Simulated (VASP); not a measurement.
# CdS (P6_3mc) in VASP: further runs, part 2 of 2

VASP 6.6.1. Earlier steps stand in the parts before.

### Step 3. Dielectric tensor, r2SCAN

This run uses another cell than the first one, of 25.41 Å³/atom.

Contents of INCAR:

```
SYSTEM = CdS
PREC = Accurate
ENCUT = 520
EDIFF = 1E-8
ISMEAR = 0
SIGMA = 0.01
LREAL = .FALSE.
LASPH = .TRUE.
NELM = 60
ALGO = Normal
ISIF = 2
LWAVE = .FALSE.
LCHARG = .FALSE.
METAGGA = R2SCAN
LMIXTAU = .TRUE.
LCALCEPS = .TRUE.
```

Contents of KPOINTS:

```
Automatic mesh
0
G
  6 6 4
  0 0 0
```

Contents of POSCAR:

```
CdS
1.0
    4.1646012827      0.0000000000      0.0000000000
   -2.0823006414      3.6066505075      0.0000000000
    0.0000000000      0.0000000000      6.7660104900
Cd S
2 2
Direct
    0.3333333333      0.6666666667     -0.0009631164
    0.6666666667      0.3333333333      0.4990368836
    0.3333333333      0.6666666667      0.3759631164
    0.6666666667      0.3333333333      0.8759631164
```

Potentials or basis: VASP PAW PBE potentials, release 64 (Cd, S).

On the command line:

```bash
> cat potpaw_PBE.64/Cd/POTCAR potpaw_PBE.64/S/POTCAR > POTCAR
> mpirun -np 1 vasp_std > vasp.out
```

OUTCAR:

```text
SYSTEM = CdS
   PREC = Accurate
   ENCUT = 520
   EDIFF = 1E-8
   ISMEAR = 0
   LREAL = .FALSE.
   LASPH = .TRUE.
   NELM = 60
   ISIF = 2
   METAGGA = R2SCAN

 ion  position               nearest neighbor table
   1  0.333  0.667  0.999-   4 2.54   4 2.54   4 2.54   3 2.55
   2  0.667  0.333  0.499-   3 2.54   3 2.54   3 2.54   4 2.55
   3  0.333  0.667  0.376-   2 2.54   2 2.54   2 2.54   1 2.55
   4  0.667  0.333  0.876-   1 2.54   1 2.54   1 2.54   2 2.55

  LATTYP: Found a hexagonal cell.
 ALAT       =     4.1646012827
 C/A-ratio  =     1.6246478428

  Lattice vectors:

 A1 = (   4.1646012827,   0.0000000000,   0.0000000000)
 A2 = (  -2.0823006414,   3.6066505075,   0.0000000000)
 A3 = (   0.0000000000,   0.0000000000,   6.7660104900)

Analysis of symmetry for initial positions (statically):
=====================================================================
 Subroutine PRICEL returns:
 Original cell was already a primitive cell.

 Routine SETGRP: Setting up the symmetry group for a
 hexagonal supercell.

 Subroutine GETGRP returns: Found 12 space group operations
 (whereof  6 operations were pure point group operations)
 out of a pool of 24 trial point group operations.

The static configuration has the point symmetry C_3v.
 The point group associated with its full space group is C_6v.

Analysis of symmetry for dynamics (positions and initial velocities):
=====================================================================
 Subroutine PRICEL returns:
 Original cell was already a primitive cell.

 Routine SETGRP: Setting up the symmetry group for a
 hexagonal supercell.

 Subroutine GETGRP returns: Found 12 space group operations
 (whereof  6 operations were pure point group operations)
 out of a pool of 24 trial point group operations.

The dynamic configuration has the point symmetry C_3v.
 The point group associated with its full space group is C_6v.

 Subroutine INISYM returns: Found 12 space group operations
 (whereof  6 operations are pure point group operations),
 and found     1 'primitive' translations

----------------------------------------------------------------------------------------

                                     Primitive cell

  volume of cell :     101.6272

  direct lattice vectors                    reciprocal lattice vectors
     4.164601283  0.000000000  0.000000000     0.240119025  0.138632784  0.000000000
    -2.082300641  3.606650507  0.000000000     0.000000000  0.277265568  0.000000000
     0.000000000  0.000000000  6.766010490     0.000000000  0.000000000  0.147797583

  length of vectors
     4.164601283  4.164601283  6.766010490     0.277265568  0.277265568  0.147797583

  position of ions in fractional coordinates (direct lattice)
     0.333333333  0.666666667  0.999036884
     0.666666667  0.333333333  0.499036884
     0.333333333  0.666666667  0.375963116
     0.666666667  0.333333333  0.875963116

  ion indices of the primitive-cell ions
   primitive index   ion index
                 1           1
                 2           2
                 3           3
                 4           4
[... 87 lines left out ...]
     AMIX     =   0.40;   BMIX     =  1.00
     AMIX_MAG =   1.60;   BMIX_MAG =  1.00
  volume/ion in A,a.u.               =      25.41       171.45
  Fermi-wavevector in a.u.,A,eV,Ry     =   1.158348  2.188960 18.255881  1.341769
  Thomas-Fermi vector in A             =   2.294951
   LORBIT       =      0    0 simple, 1 ext, 2 COOP (PROOUT), +10 PAW based schemes
   METAGGA = R2SCAN    functional components
   LHFCALC =     F    Hartree Fock is set to
   AEXX    =    0.0000 exact exchange contribution
   IVDW    =     0    specifies the selected vdW correction
   LEPSILON=     F    determine dielectric tensor
   LRPA    =     F    only Hartree local field effects (RPA)
   LRPA       =     F
 non-spin polarized calculation
 Gauss-broadening in eV      SIGMA  =   0.01
  energy-cutoff  :      520.00
  volume of cell :      101.63
 maximum number of plane-waves:      2786
 NGX is ok and might be reduce to    32
   NGX = 15   NGY = 15   NGZ = 25

 Total electronic dipole moment: p[elc]=(     0.00000     0.00000    -6.75858 ) |e| Angst

 Total electronic dipole moment: p[elc]=(     0.00000    -0.00000    -6.75858 ) |e| Angst

 number of electron      35.9999998 magnetization

 Free energy of the ion-electron system (eV)
  ---------------------------------------------------
  ext. energy  EPLUGINS =         0.00000000
  ---------------------------------------------------
  free energy    TOTEN  =       -59.31342715 eV

  energy without entropy =      -59.31342715  energy(sigma->0) =      -59.31342715

 E-fermi :   0.8860     XC(G=0):  -9.6088

 val. band max:        0.8446192110   @ k =   0.0000   0.0000   0.0000
 cond. band min:   10000.0000000000   @ k =   0.0000   0.0000   0.0000
 fundamental gap:   9999.1553807890
 Fermi energy:         0.8859871582

 k-point     1 :       0.0000    0.0000    0.0000
  band No.  band energies     occupation
      1     -11.8840      2.00000
      2     -11.4702      2.00000
      3      -7.0156      2.00000
      4      -7.0114      2.00000
      5      -7.0114      2.00000
      6      -6.9254      2.00000
[... 589 lines left out ...]
     21   10000.0000      0.00000
     22   10000.0000      0.00000

 [... further k-points ...]

------------------------ aborting loop because EDIFF is reached ----------------------------------------

            Ionic dipole moment: p[ion]=(     0.00000     0.00000    50.66688 ) |e| Angst

 Total electronic dipole moment: p[elc]=(    -0.00000    -0.00000    -6.73379 ) |e| Angst

 MACROSCOPIC STATIC DIELECTRIC TENSOR (including local field effects)
 ------------------------------------------------------
           5.300990    -0.000000     0.000000
          -0.000000     5.300990     0.000000
           0.000000     0.000000     5.413160
 ------------------------------------------------------

 PIEZOELECTRIC TENSOR (including local field effects) (e Angst)
          XX          YY          ZZ          XY          YZ          ZX
  --------------------------------------------------------------------------------
  x    -0.00000     0.00000     0.00000     0.00000    -0.00000     2.04222
  y     0.00000     0.00000     0.00000     0.00000     2.04222    -0.00000
  z     2.02498     2.02498    -4.13919    -0.00000     0.00000     0.00000

 PIEZOELECTRIC TENSOR (including local field effects) (C/m^2)
          XX          YY          ZZ          XY          YZ          ZX
  --------------------------------------------------------------------------------
  x    -0.00000     0.00000     0.00000     0.00000    -0.00000     0.32196
  y     0.00000     0.00000     0.00000     0.00000     0.32196    -0.00000
  z     0.31924     0.31924    -0.65255    -0.00000     0.00000     0.00000

 BORN EFFECTIVE CHARGES (including local field effects) (in |e|, cummulative output)
 ---------------------------------------------------------------------------------
 ion    1
    1     2.14584    -0.00000     0.00000
    2    -0.00000     2.14584     0.00000
    3     0.00000     0.00000     2.22269
 ion    2
    1     2.14584    -0.00000     0.00000
    2    -0.00000     2.14584    -0.00000
    3    -0.00000     0.00000     2.22269
 ion    3
    1    -2.14584     0.00000     0.00000
    2     0.00000    -2.14584    -0.00000
    3     0.00000     0.00000    -2.22269
 ion    4
    1    -2.14584     0.00000     0.00000
    2     0.00000    -2.14584     0.00000
    3    -0.00000     0.00000    -2.22269

  FORCE on cell =-STRESS in cart. coord.  units (eV):
  Direction    XX          YY          ZZ          XY          YZ          ZX
  --------------------------------------------------------------------------------------
  -------------------------------------------------------------------------------------
  Total        0.1842884      0.1842884      0.1906203     -0.0000000      0.0000000      0.0000000
  in kB        2.9053495      2.9053495      3.0051743     -0.0000000      0.0000000      0.0000000
  external PRESSURE =       2.9386245 kB  Pullay stress =       0.0000000 kB

 VOLUME and BASIS-vectors are now :
 -----------------------------------------------------------------------------
  energy-cutoff  :      520.00
  volume of cell :      101.63
      direct lattice vectors                 reciprocal lattice vectors
     4.164601283  0.000000000  0.000000000     0.240119025  0.138632784  0.000000000
    -2.082300641  3.606650507  0.000000000     0.000000000  0.277265568  0.000000000
     0.000000000  0.000000000  6.766010490     0.000000000  0.000000000  0.147797583

 POSITION                                       TOTAL-FORCE (eV/Angst)
 -----------------------------------------------------------------------------------
     -0.00000      2.40443      6.75949         0.000000     -0.000000     -0.000900
      2.08230      1.20222      3.37649        -0.000000      0.000000     -0.000900
     -0.00000      2.40443      2.54377        -0.000000     -0.000000      0.000900
      2.08230      1.20222      5.92678        -0.000000      0.000000      0.000900
 -----------------------------------------------------------------------------------
    total drift:                               -0.000000     -0.000000     -0.007659

  FREE ENERGIE OF THE ION-ELECTRON SYSTEM (eV)
  ---------------------------------------------------
  free  energy   TOTEN  =       -59.3134271469 eV

  energy  without entropy=      -59.3134271469  energy(sigma->0) =      -59.31342715
```

stdout:

```text
POSCAR found type information on POSCAR CdS
 POSCAR found :  2 types and       4 ions
 scaLAPACK will be used
 -----------------------------------------------------------------------------
[... 111 lines left out ...]
 p_tot=( -0.550E-05  0.241E-01  0.439E+02 )
dp_tot=( -0.557E-05  0.241E-01 -0.738E-05 )  diag[e(oo)]=(    ---    5.29777    ---   )
 p_tot=( -0.555E-05  0.242E-01  0.439E+02 )
dp_tot=( -0.563E-05  0.242E-01 -0.754E-05 )  diag[e(oo)]=(    ---    5.30384    ---   )
 p_tot=( -0.563E-05  0.242E-01  0.439E+02 )
dp_tot=( -0.571E-05  0.242E-01 -0.772E-05 )  diag[e(oo)]=(    ---    5.30523    ---   )
 p_tot=( -0.566E-05  0.242E-01  0.439E+02 )
dp_tot=( -0.574E-05  0.242E-01 -0.788E-05 )  diag[ [...]
```

Wall time 37 min (1 thread of Intel Xeon 6975P-C (Granite Rapids), shared host); peak memory 0.76 GiB.

Results:

* Band gap on the k mesh: 1.63 eV
* Electronic dielectric tensor (diagonal): 5.30, 5.30, 5.41
* Born charges (mean of the diagonal): Cd +2.17; S -2.17 e

Levels at points of the mesh, in eV from the valence-band top:
| k point | band 14 | band 15 | band 16 | band 17 | band 18 | band 19 | band 20 | band 21 | band 22 |
| --- | --- | --- | --- | --- | --- | --- | --- | --- | --- |
| (0.00, 0.00, 0.00) | -0.74 | -0.74 | -0.04 | 0.00 | 0.00 | 1.63 | 3.22 | 6.99 | 6.99 |
| (0.50, 0.00, 0.00) | -3.45 | -2.60 | -1.85 | -1.26 | -0.74 | 4.15 | 4.25 | 5.43 | 6.84 |
| (0.00, 0.00, 0.50) | -2.41 | -0.38 | -0.38 | -0.38 | -0.38 | 3.26 | 3.26 | 6.62 | 6.62 |
| (0.50, 0.00, 0.50) | -4.07 | -1.33 | -1.33 | -1.30 | -1.30 | 3.87 | 3.87 | 5.79 | 5.79 |

Electronic dielectric tensor:
```
5.30 0.00 0.00
0.00 5.30 0.00
0.00 0.00 5.41
```

Born effective charge tensors (e):
atom 1, Cd
```
2.15 0.00 0.00
0.00 2.15 0.00
0.00 0.00 2.22
```
atom 2, Cd
```
2.15 0.00 0.00
0.00 2.15 0.00
0.00 0.00 2.22
```
atom 3, S
```
-2.15  0.00  0.00
 0.00 -2.15  0.00
 0.00  0.00 -2.22
```
atom 4, S
```
-2.15  0.00  0.00
 0.00 -2.15  0.00
 0.00  0.00 -2.22
```

Dipole moments of the cell (e·Å, modulo the quantum; the electronic one includes what the last applied field induces): ionic 0.000, 0.000, 50.667; electronic 0.000, 0.000, -6.734

Caveat: the PAW data sets were made with another functional, which shifts forces and pressure a little.

Where the log of VASP gives a gap of about 10000 eV, its empty bands hold a placeholder energy. The results here don't use that gap.

Checking the settings:

The output of one of the VASP runs behind these results (CdS, r2SCAN, 6×6×4 mesh) holds a warning:

```
One or more components of EFIELD_PEAD are too large for comfort. In
all probability, you are too near to the onset of Zener tunneling.
Possible SOLUTIONS:
) Choose a smaller electric field.
) Use a less dense grid of k-points.
```

The finite field is too strong for this gap and k mesh. Near the onset of Zener tunnelling the polarised state is no longer stable, and the response needn't be linear. A weaker field also needs a tight EDIFF, as the signal shrinks with it.

So the calculation was run again with this line in the INCAR, all else as before:

```
EFIELD_PEAD = 0.002 0.002 0.002
```

The warning no longer appears.

|  | first run | second run |
| --- | --- | --- |
| electronic dielectric constant, mean of the diagonal | 5.34 | 5.34 |
| largest Born charge in size, mean of the diagonal (e) | 2.17 | 2.25 |

With the change the largest Born charge rises by 0.08 e. The weaker field's signal is nearer the noise of the electronic convergence, so the difference is a guide to the uncertainty rather than a correction.

Both runs used VASP 6.6.1, the later one in a build with local bug fixes that don't change this comparison. The second took 38 min on one core of an Intel Xeon 6975P-C, on a shared host.
